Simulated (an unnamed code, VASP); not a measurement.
# Sb in two plane-wave programs

Aim: how closely do two programs agree when they are given the same cell, functional and k mesh? The cell is taken from a series of runs on this material, whose earlier steps may have relaxed, scaled, displaced or heated it; both programs get it as it stands.

Calculated with the unnamed code; plane waves, with VASP 6.6.1 beside it; G0W0 gap at PBE.

## Step 1: Starting point

The cell holds 2 atoms: 2 Sb. Cell: a = 4.294 Å, b = 4.294 Å, c = 26.500 Å, α = 90.0°, β = 90.0°, γ = 120.0°. Vacuum lies along c.

Structure file:

```
Sb
1.0
     4.29352    0.00000    0.00000
    -2.14676    3.71830    0.00000
     0.00000    0.00000   26.50000
Sb
2
Direct
  0.33333 0.66667 0.47032
  0.66667 0.33333 0.52968
```

## Step 2: VASP: G0W0 gap, PBE

Quasiparticle shifts depend on high empty states and on the cores, so they are the hardest test of two PAW sets.

Lines of VASP's logs that name or quote its potential files are left out.

The run reads the wave functions of an earlier VASP run, which isn't shown here.

Input file INCAR:

```
SYSTEM = Sb
PREC = Accurate
ENCUT = 300
ISMEAR = 0
SIGMA = 0.01
LREAL = .FALSE.
GGA = PE
NBANDS = 432
ALGO = EVGW0
NELMGW = 1
ENCUTGW = 60
NOMEGA = 64
PRECFOCK = Fast
NBANDSGW = 24
LWAVE = .FALSE.
LCHARG = .FALSE.
```

Input file POSCAR:

```
Sb
1.0
    4.2935219637      0.0000000000      0.0000000000
   -2.1467609819      3.7182990922      0.0000000000
    0.0000000000      0.0000000000     26.5000000000
Sb
2
Direct
    0.3333333333      0.6666666667      0.4703239099
    0.6666666667      0.3333333333      0.5296760901
```

Input file KPOINTS:

```
Automatic mesh
0
Gamma
6 6 1
0 0 0
```

The projector-augmented-wave data sets are Sb_d_GW (PBE family, release 64).

The run is started by

```
mpirun -np 8 vasp_std
```

Numbers of over 12 decimals in the logs are rounded to 6 here.

Log:

```text
[banner, memory and clock lines left out]
running    8 mpi-ranks, on    1 nodes
 distrk:  each k-point on    8 cores,    1 groups
 distr:  one band on    1 cores,    8 groups

 POSCAR found type information on POSCAR Sb
 POSCAR found :  1 types and       2 ions
|                                                                             |
|           W    W    AA    RRRRR   N    N  II  N    N   GGGG   !!!           |
|           W    W   A  A   R    R  NN   N  II  NN   N  G    G  !!!           |
|           W    W  A    A  R    R  N N  N  II  N N  N  G       !!!           |
|           W WW W  AAAAAA  RRRRR   N  N N  II  N  N N  G  GGG   !            |
|           WW  WW  A    A  R   R   N   NN  II  N   NN  G    G                |
|           W    W  A    A  R    R  N    N  II  N    N   GGGG   !!!           |
|                                                                             |
|     For optimal performance we recommend to set                             |
|       NCORE = 2 up to number-of-cores-per-socket                            |
|     NCORE specifies how many cores store one orbital (NPAR=cpu/NCORE).      |
|     This setting can greatly improve the performance of VASP for DFT.       |
|     The default, NCORE=1 might be grossly inefficient on modern             |
|     multi-core architectures or massively parallel machines. Do your [...]  |
|     Unfortunately you need to use the default for GW and RPA                |
|     calculations (for HF NCORE is supported but not extensively tested      |
|     yet).                                                                   |
|                                                                             |

|                                                                             |
|           W    W    AA    RRRRR   N    N  II  N    N   GGGG   !!!           |
|           W    W   A  A   R    R  NN   N  II  NN   N  G    G  !!!           |
|           W    W  A    A  R    R  N N  N  II  N N  N  G       !!!           |
|           W WW W  AAAAAA  RRRRR   N  N N  II  N  N N  G  GGG   !            |
|           WW  WW  A    A  R   R   N   NN  II  N   NN  G    G                |
|           W    W  A    A  R    R  N    N  II  N    N   GGGG   !!!           |
|                                                                             |
|     The default for ENCUTGWSOFT is different in this version of VASP.       |
|     please manually set ENCUTGWSOFT =60 in the INCAR file.                  |
|                                                                             |

 LDA part: xc-table for (Slater+PW92), standard interpolation
 found WAVECAR, reading the header
 POSCAR, INCAR and KPOINTS ok, starting setup
 FFT: planning ... GRIDC
 FFT: planning ... GRID_SOFT
 FFT: planning ... GRID
 reading WAVECAR
 the WAVECAR file was read successfully
 initial charge from wavefunction

 The Fermi energy was updated, please check that it is located mid-gap
 values below the HOMO (VB) or above the LUMO (CB) will cause erroneous energies
 E-fermi :  -3.1564

 calculate exact exchange contribution
 the WAVEDER file was read successfully
energies w=
    0.000    0.000    0.531    0.000    1.062    0.000    1.590    0.000
    2.115    0.000    2.636    0.000    3.151    0.000    3.662    0.000
    4.166    0.000    4.664    0.000    5.156    0.000    5.641    0.000
    6.119    0.000    6.591    0.000    7.058    0.000    7.519    0.000
    7.975    0.000    8.426    0.000    8.874    0.000    9.319    0.000
    9.761    0.000   10.203    0.000   10.643    0.000   11.084    0.000
   11.526    0.000   11.970    0.000   12.417    0.000   12.869    0.000
   13.327    0.000   13.791    0.000   14.264    0.000   14.746    0.000
   15.240    0.000   15.746    0.000   16.268    0.000   16.807    0.000
   17.365    0.000   17.945    0.000   18.550    0.000   19.184    0.000
   19.850    0.000   20.552    0.000   21.296    0.000   22.087    0.000
   22.932    0.000   23.840    0.000   24.819    0.000   25.880    0.000
   27.038    0.000   28.307    0.000   29.709    0.000   31.267    0.000
   33.013    0.000   34.984    0.000   37.231    0.000   39.818    0.000
   42.832    0.000   46.388    0.000   50.651    0.000   55.853    0.000
   62.341    0.000   70.653    0.000   81.676    0.000   96.973    0.000
 responsefunction array rank=     464
 LDA part: xc-table for (Slater+PW92), standard interpolation

 allocating   8 responsefunctions rank=   464
 shmem allocating  64 responsefunctions rank=   464
 response function shared by NCSHMEM nodes    1
 Doing            8  frequencies on each core in blocks of           64
NQ=   1    0.0000    0.0000    0.0000,
|.........|.........|.........|.........|.........|.........|.........|.........
 performed        595000 updates of chi_q(r,r)
 total number of BLAS operations       1003.70 Gflops
NQ=   2    0.1667    0.0000    0.0000,
|.........|.........|.........|.........|.........|.........|.........|.........
 performed       1667000 updates of chi_q(r,r)
 total number of BLAS operations       2764.30 Gflops
NQ=   3    0.3333   -0.0000    0.0000,
|.........|.........|.........|.........|.........|.........|.........|.........
 performed       2739000 updates of chi_q(r,r)
 total number of BLAS operations       4478.56 Gflops
NQ=   4    0.5000   -0.0000    0.0000,
|.........|.........|.........|.........|.........|.........|.........|.........
 performed       3541000 updates of chi_q(r,r)
 total number of BLAS operations       5779.22 Gflops
NQ=   5    0.1667    0.1667    0.0000,
|.........|.........|.........|.........|.........|.........|.........|.........
 performed       4613000 updates of chi_q(r,r)
 total number of BLAS operations       7478.18 Gflops
NQ=   6    0.3333    0.1667    0.0000,
|.........|.........|.........|.........|.........|.........|.........|.........
 performed       5809000 updates of chi_q(r,r)
 total number of BLAS operations       9348.76 Gflops
NQ=   7    0.3333    0.3333    0.0000,
|.........|.........|.........|.........|.........|.........|.........|.........
 performed       6508000 updates of chi_q(r,r)
 total number of BLAS operations      10466.40 Gflops
 resolving degeneracies of screened two electron integrals

 calculate QP shifts <psi_nk| G(iteration)W_0 |psi_nk>: iteration 1
 entering main loop
```

Parts of OUTCAR (step 2):

```text
ion  position               nearest neighbor table
   1  0.333  0.667  0.470-   2 2.94   2 2.94   2 2.94
   2  0.667  0.333  0.530-   1 2.94   1 2.94   1 2.94

  LATTYP: Found a hexagonal cell.
 ALAT       =     4.2935219637
 C/A-ratio  =     6.1720890737

 Subroutine GETGRP returns: Found 12 space group operations
 (whereof 12 operations were pure point group operations)

The static configuration has the point symmetry D_3d.

 Found      7 irreducible k-points:

   k-points           NKPTS =      7   k-points in BZ     NKDIM =     36   number of bands    NBANDS=    432

   dimension x,y,z NGX =    24 NGY =   24 NGZ =  150
   dimension x,y,z NGXF=    48 NGYF=   48 NGZF=  300

   ENCUT  =  300.0 eV  22.05 Ry    4.70 a.u.   6.06  6.06 37.43*2*pi/ulx,y,z

   NELECT =      30.0000    total number of electrons

  energy-cutoff  :      300.00
  volume of cell :      423.06
      direct lattice vectors                 reciprocal lattice vectors
     4.293521964  0.000000000  0.000000000     0.232909022  0.134470086  0.000000000
    -2.146760982  3.718299092  0.000000000     0.000000000  0.268940173  0.000000000
     0.000000000  0.000000000 26.500000000     0.000000000  0.000000000  0.037735849

 k-points in reciprocal lattice and weights: Automatic mesh
   0.00000000  0.00000000  0.00000000       0.028
   0.16666667  0.00000000  0.00000000       0.167
   0.33333333 -0.00000000  0.00000000       0.167
   0.50000000 -0.00000000  0.00000000       0.083
   0.16666667  0.16666667  0.00000000       0.167
   0.33333333  0.16666667  0.00000000       0.333
   0.33333333  0.33333333  0.00000000       0.056

 E-fermi :  -3.1564

 QP shifts <psi_nk| G(iteration)W_0 |psi_nk>: iteration 1
 for sc-GW calculations column KS-energies equals QP-energies in previous step
 and V_xc(KS)=  KS-energies - (<T + V_ion + V_H > + <T+V_H+V_ion>^1  + <V_x>^1)
 k-point   1 :       0.0000    0.0000    0.0000
  band No.  KS-energies  QP-energies   sigma(KS)   V_xc(KS)     V^pw_x(r,r')   Z            occupation Imag(sigma)
    ...
     12      -9.6636     -10.0178     -11.9920     -11.4765     -15.2418       0.6873       2.0000       0.7235
     13      -3.8873      -4.3474     -11.8649     -11.2463     -12.3327       0.7437       2.0000       0.0628
     14      -3.8873      -4.3474     -11.8649     -11.2463     -12.3327       0.7437       2.0000       0.0628
     15      -3.7838      -4.4268     -10.1222      -9.2340     -10.8122       0.7239       2.0000       0.0902
     16      -2.5379      -1.8886      -9.0651      -9.9192      -6.5005       0.7603       0.0000      -0.0987
     17      -1.0574      -0.3689      -9.5881     -10.5341      -6.6490       0.7277       0.0000      -0.1472
     18      -1.0574      -0.3689      -9.5881     -10.5341      -6.6490       0.7277       0.0000      -0.1472
     19       0.8764       0.8360      -2.2767      -2.2287      -0.7070       0.8425       0.0000      -0.0928
    ...

 k-point   2 :       0.1667    0.0000    0.0000
  band No.  KS-energies  QP-energies   sigma(KS)   V_xc(KS)     V^pw_x(r,r')   Z            occupation Imag(sigma)
    ...
     12      -9.7860     -10.1185     -12.2355     -11.7483     -15.4704       0.6825       2.0000       0.6920
     13      -5.3603      -5.9324     -10.9755     -10.1844     -11.9940       0.7231       2.0000       0.1286
     14      -4.3432      -4.8410     -11.6789     -11.0062     -12.3033       0.7401       2.0000       0.0759
     15      -3.7749      -4.3864     -10.5082      -9.6684     -11.2049       0.7282       2.0000       0.0884
     16      -1.9762      -1.3785      -8.8338      -9.6313      -6.1735       0.7495       0.0000      -0.1140
     17      -0.7320      -0.0415      -9.2700     -10.2082      -6.2620       0.7359       0.0000      -0.1601
     18      -0.5875       0.1239      -9.7154     -10.7058      -6.6224       0.7183       0.0000      -0.1708
     19       1.1643       1.1428      -2.4328      -2.4072      -0.7799       0.8392       0.0000      -0.1018
    ...

 k-point   3 :       0.3333   -0.0000    0.0000
  band No.  KS-energies  QP-energies   sigma(KS)   V_xc(KS)     V^pw_x(r,r')   Z            occupation Imag(sigma)
    ...
     12     -10.4752     -10.8165     -12.4814     -11.9890     -15.9440       0.6932       2.0000       0.7085
     13      -6.2568      -6.8968     -10.6258      -9.7110     -12.2783       0.6995       2.0000       0.2222
     14      -4.9698      -5.5149     -11.5330     -10.7838     -12.4528       0.7276       2.0000       0.1003
     15      -4.2309      -4.7991     -10.9652     -10.1799     -11.7516       0.7236       2.0000       0.1017
     16      -2.2349      -1.7391      -8.3222      -8.9823      -5.8024       0.7512       0.0000      -0.1063
     17      -0.4867       0.0575      -8.1294      -8.8703      -5.0233       0.7345       0.0000      -0.1703
     18      -0.1691       0.5381      -9.5137     -10.5043      -6.2711       0.7139       0.0000      -0.1969
     19       1.8998       2.0680      -4.1680      -4.3779      -1.8069       0.8011       0.0000      -0.1713
    ...

 k-point   4 :       0.5000   -0.0000    0.0000
  band No.  KS-energies  QP-energies   sigma(KS)   V_xc(KS)     V^pw_x(r,r')   Z            occupation Imag(sigma)
    ...
     12     -11.2710     -11.6709     -12.3360     -11.7606     -16.1697       0.6950       2.0000       0.8024
     13      -6.2174      -6.8302     -10.8025      -9.9265     -12.4342       0.6996       2.0000       0.2233
     14      -5.2140      -5.7753     -11.4905     -10.7148     -12.5320       0.7237       2.0000       0.1109
     15      -4.7634      -5.3734     -10.7573      -9.9042     -11.7647       0.7151       2.0000       0.1278
     16      -2.0461      -1.5128      -8.5491      -9.2595      -5.8442       0.7508       0.0000      -0.1148
     17      -0.8438      -0.3500      -7.8722      -8.5396      -5.0355       0.7400       0.0000      -0.1507
     18      -0.1171       0.5749      -9.3414     -10.3108      -6.0903       0.7138       0.0000      -0.1986
     19       1.7374       1.9780      -5.5328      -5.8457      -2.5464       0.7691       0.0000      -0.1968
    ...

[... 3 further parts left out ...]
```

## Rerun on a finer frequency grid

VASP gave no warning about it, but the frequency grid of VASP's run of step 2 is coarse. NOMEGA = 64 has to cover frequencies up to 97 eV, and near 10 eV its points are 0.44 eV apart. A coarse grid also brings a wide broadening, because the default CSHIFT goes as OMEGAMAX/NOMEGA, and that shifts the quasiparticle levels.

The rerun takes more frequencies, sets the end of the grid's dense part (OMEGAMAX), and fixes CSHIFT so that grid and broadening can be tested one at a time. After a fresh ground state and empty bands, the GW step runs with these changes:

```diff
-NOMEGA = 64
+NOMEGA = 384
+MAXMEM = 1400
+OMEGAMAX = 30
+CSHIFT = 0.2
```

MAXMEM only caps each rank's memory. Started by `mpirun -np 16 vasp_std`, it gives these band edges in OUTCAR:

```text
 k-point   1 :       0.0000    0.0000    0.0000
  band No.  KS-energies  QP-energies   sigma(KS)   V_xc(KS)     V^pw_x(r,r')   Z            occupation Imag(sigma)
    ...
     14      -3.8873      -4.3207     -11.8301     -11.2463     -12.3327       0.7423       2.0000      -0.0057
    ...
     16      -2.5379      -1.9199      -9.0968      -9.9192      -6.5005       0.7516       0.0000      -0.0747
```

All runs of the test:

| run | NOMEGA | OMEGAMAX (eV) | CSHIFT (eV) | spacing near 10 eV (eV) | gap (eV) |
| --- | --- | --- | --- | --- | --- |
| first run | 64 | default | default | 0.44 | 2.459 |
| the same again | 64 | default | default | 0.44 | 2.459 |
| test | 192 | 30 | 0.4 | 0.27 | 2.446 |
| test | 192 | 30 | 0.2 | 0.27 | 2.397 |
| rerun | 384 | 30 | 0.2 | 0.14 | 2.401 |
| test | 384 | 30 | 0.1 | 0.14 | 2.388 |

Doubling the grid from 192 to 384 points moves the gap by 4 meV. Halving the broadening from 0.4 to 0.2 eV moves it by 49 meV, and halving it again by 13 meV. The rerun is thus converged in the frequency integration to about 0.03 eV. The first run was on 8 MPI ranks of AMD EPYC 9R45 (Zen 5), shared host. The new runs used another build of VASP 6.6.1, on 16 MPI ranks of AMD EPYC (Zen 3) in a virtual machine, shared host.

The quasiparticle gap on this mesh is 2.40 eV, not 2.46 eV: the first grid put it 0.06 eV (2 %) too high. Any other number that rests on VASP's first quasiparticle levels is still that of the coarse grid. Convergence in the bands, the response cutoff and the k mesh is a separate matter, which this test doesn't settle.

(Continued in part 2 of 2.)

[Lines on the potential files, build, host, timing and source positions are cut from VASP's logs without a mark.]

[Logs are printed without paths, hosts, clocks, repeated set-up lines and the standing remarks that a program may print on its own settings, such as how far it seeks lower states.]

[Hosts, paths, dates, database ids (printed as entryN), source tags and the programs' standing remarks are cut or masked in the printed files.]
